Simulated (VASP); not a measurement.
MgCd3O2, 6 atoms in the cell. Symmetry: P-3m1, No. 164, trigonal system. The conventional cell has a = 3.222 Å, b = 3.222 Å, c = 10.183 Å, α = 90.00°, β = 90.00°, γ = 120.00°. Within 2.9 Å of Mg (site symmetry -3m) lie 6 O at 2.18 Å. Cd (site symmetry 3m) has 3 O at 2.41 Å and 3 Cd at 3.05 Å within 3.2 Å. Cd (site symmetry -3m) has 12 Cd at 3.05 to 3.22 Å within 4.0 Å. O (site symmetry 3m) has 3 Mg at 2.18 Å and 3 Cd at 2.41 Å within 2.9 Å. 

| Property | Result |
| --- | --- |
| Program | VASP 6.6.1 |
| Task | single point |
| Functional | PBE |
| Potentials or basis | VASP PAW PBE potentials, release 64 (Mg_sv, Cd_sv_GW, O) |
| Cutoff | 600 eV |
| k mesh | 6 × 6 × 2 |
| Occupations | gaussian, width 0.2 eV |
| Spin | no spin polarisation |
| Dipole correction | no |
| Further INCAR settings | ALGO = Normal; EDIFF = 1e-06; NBANDS = 50 |

Potentials or basis: VASP PAW PBE potentials, release 64 (Mg_sv, Cd_sv_GW, O).

Run with:

```console
$ cat potpaw_PBE.64/Mg_sv/POTCAR potpaw_PBE.64/Cd_sv_GW/POTCAR potpaw_PBE.64/O/POTCAR > POTCAR
$ mpirun -np 1 vasp_std > vasp.out
```

Hardware: 1 thread of Intel(R) Xeon(R) Platinum 8375C CPU @ 2.90GHz (Ice Lake) (shared host).

**Question.** Estimate the wall time of this run.

**Answer.** Run time: 3 min on 1 thread of Intel(R) Xeon(R) Platinum 8375C CPU @ 2.90GHz (Ice Lake), on a shared host, peak memory 0.28 GiB. Counts: scf iterations 15, k points 14.

Follow-up:

A setting needs another look in the VASP run above. ENCUT = 600 eV leaves little margin over the default cutoff (ENMAX) of the Mg_sv potential. An incomplete basis shows most in the stress, where it acts as a false pressure (Pulay stress), and so also in a relaxed cell. The usual choice for stresses is about 1.3 times the largest ENMAX.

So the calculation was run again with this line in the INCAR, all else as before:

```
ENCUT = 650
```

|  | first run | second run |
| --- | --- | --- |
| pressure (GPa) | -1.09 | -0.69 |

With the change the pressure rises by 0.40 GPa. As far as this setting goes, the second run's values are the better ones. The other settings and the input cell are as before, and weren't tested.

Both runs used VASP 6.6.1, the later one in a build with local bug fixes that don't change this comparison. The second took 74 s on one core of an Intel Xeon 6975P-C, on a shared host.
